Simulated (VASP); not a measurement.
The system is Te3As5.

```
Te As
1.0
     6.03885    0.00000    0.00000
     0.00000    6.03885    0.00000
     0.00000    0.00000    6.03885
Te As
3 5
Cartesian
  3.0194 0.0000 0.0000
  0.0000 3.0194 0.0000
  0.0000 0.0000 3.0194
  0.0000 3.0194 3.0194
  3.0194 0.0000 3.0194
  3.0194 3.0194 0.0000
  0.0000 0.0000 0.0000
  3.0194 3.0194 3.0194
```

```yaml
Program: VASP 6.6.1
Task: relaxation of cell and atoms
Functional: PBE
Potentials_or_basis: VASP PAW PBE potentials, release 64 (Te, As)
Cutoff: 600 eV
k_mesh: 4 × 4 × 4
Occupations: gaussian, width 0.1 eV
Spin: no spin polarisation
```

At the start: pressure -5.5 GPa; volume 27.53 Å³/atom.

Question: How do energy, volume and symmetry change on relaxing?

Answer: Over 3 steps the energy falls by 53.6 meV/atom and the volume is 24.73 Å³/atom (-10.2 %); space group Pm-3m (No. 221, to 0.05 Å).

Step by step:
| step | energy change (eV) | largest force (eV/Å) | pressure (GPa) | volume (Å³) |
| --- | --- | --- | --- | --- |
| 1 | 0.0000 | 0.0000 | -5.55 | 220.22 |
| 2 | -0.3799 | 0.0000 | 2.44 | 191.23 |
| 3 | -0.4286 | 0.0000 | 0.01 | 197.81 |

Final structure:
```yaml
crystal:
  lattice:
    - [5.82664, 0.00000, 0.00000]
    - [0.00000, 5.82664, 0.00000]
    - [0.00000, 0.00000, 5.82664]
  atoms:
    - { symbol: Te, position: [0.50000, 0.00000, 0.00000] }
    - { symbol: Te, position: [0.00000, 0.50000, 0.00000] }
    - { symbol: Te, position: [0.00000, 0.00000, 0.50000] }
    - { symbol: As, position: [0.00000, 0.50000, 0.50000] }
    - { symbol: As, position: [0.50000, 0.00000, 0.50000] }
    - { symbol: As, position: [0.50000, 0.50000, 0.00000] }
    - { symbol: As, position: [0.00000, 0.00000, 0.00000] }
    - { symbol: As, position: [0.50000, 0.50000, 0.50000] }
```

Timing: the PBE cell relaxation behind this (8 atoms in its input) needed 3.4 min of wall time on one MPI rank of Intel Xeon 6975P-C. The command was `mpirun -np 1 vasp_std > vasp.out`. The host was shared with other jobs, which can slow a run.

Refining the calculation:

There is a warning in the output of the VASP run above:

```
Your highest band is occupied at some k-points! Unless you are
performing a calculation for an insulator or semiconductor, without
unoccupied bands, you have included TOO FEW BANDS!! Please increase
the parameter NBANDS in file INCAR to ensure that the highest band
is unoccupied at all k-points. It is always recommended to include
a few unoccupied bands to accelerate the convergence of
molecular-dynamics runs (even for insulators or semiconductors),
since the presence of unoccupied bands improves wavefunction
prediction and helps to suppress 'band-crossings'.
```

With 26 bands the highest one wasn't always empty. A run without an empty band can't tell whether further states should be occupied, and if they should, its results are off.

So the calculation was run again with this line in the INCAR, all else as before:

```
NBANDS = 37
```

The warning no longer appears.

|  | first run | second run |
| --- | --- | --- |
| energy per atom, σ → 0 (eV) | -3.9789 | -3.9876 |
| relaxed volume per atom (Å³) | 24.73 | 24.73 |
| relaxed length of the first cell vector (Å) | 5.827 | 5.827 |

With the change the energy per atom falls by 0.0087 eV. As far as this setting goes, the second run's values are the better ones. But the second run ends far from its input cell, whose plane waves it kept, so it should be relaxed again from there. The other settings and the input cell are as before, and weren't tested.

Both runs used VASP 6.6.1, the later one in a build with local bug fixes that don't change this comparison. The second took 224 s on one core of an Intel Xeon Platinum 8375C, on a shared host.
